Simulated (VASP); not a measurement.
A run of VASP 6.6.1 is set up as follows.

INCAR

```
ALGO = Normal
EDIFF = 1E-6
ENCUT = 520
GGA = PS
ISIF = 2
ISMEAR = 0
ISPIN = 2
LASPH = T
LCHARG = T
LELF = T
LMAXMIX = 6
LORBIT = 11
LREAL = F
LVHAR = T
LWAVE = F
MAGMOM = 7.69 7.69 7.69 0
NBANDS = 40
NELM = 150
PREC = Accurate
SIGMA = 0.05
```

Contents of KPOINTS:

```
k-points
0
Gamma
  8 8 8
```

Contents of POSCAR:

```
Eu3Si
1.0
    4.8379082843      0.0000000000      0.0000000000
    0.0000000000      4.8379082843      0.0000000000
    0.0000000000      0.0000000000      4.8379082843
Eu Si
3 1
Direct
    0.0000000000      0.5000000000      0.5000000000
    0.5000000000      0.5000000000      0.0000000000
    0.5000000000      0.0000000000      0.5000000000
    0.0000000000      0.0000000000      0.0000000000
```

Potentials or basis: VASP PAW PBE potentials, release 64 (Eu, Si).

Run with:

```console
$ cat potpaw_PBE.64/Eu/POTCAR potpaw_PBE.64/Si/POTCAR > POTCAR
$ mpirun -np 1 vasp_std > vasp.out
```

Problem. What does it give for the pressure?

Solution. -2.8 GPa.

Problem. Predict the site moments.

Solution. Eu +6.69; Si -0.10 μB.

Problem. What does it give for the net moment?

Solution. 21.66 μB per cell.

Caveat: the highest band isn't always empty, so the run may have too few bands; the PAW data sets were made with another functional, which shifts forces and pressure a little. The state reached can hang on the start; a lower one may exist.

Cost: the PBEsol single point behind this (4 atoms in its input) took 18 min (wall time) on one MPI rank of Intel Xeon 8259CL. The host was shared with other jobs.

Follow-up:

The output of the VASP run above holds a warning:

```
Your highest band is occupied at some k-points! Unless you are
performing a calculation for an insulator or semiconductor, without
unoccupied bands, you have included TOO FEW BANDS!! Please increase
the parameter NBANDS in file INCAR to ensure that the highest band
is unoccupied at all k-points. It is always recommended to include
a few unoccupied bands to accelerate the convergence of
molecular-dynamics runs (even for insulators or semiconductors),
since the presence of unoccupied bands improves wavefunction
prediction and helps to suppress 'band-crossings'.
```

With 40 bands the highest one wasn't always empty. A run without an empty band can't tell whether further states should be occupied, and if they should, its results are off.

The run was repeated with this line in the INCAR, all else as before:

```
NBANDS = 56
```

The warning no longer appears.

|  | first run | second run |
| --- | --- | --- |
| pressure (GPa) | -2.79 | -2.81 |
| size of the cell's net moment (μB) | 21.66 | 21.66 |

Here the values hardly move, which could only be known by checking.

Both runs used VASP 6.6.1, the later one in a build with local bug fixes. The second took 7.6 min on one core of an Intel Xeon 6975P-C, on a shared host.
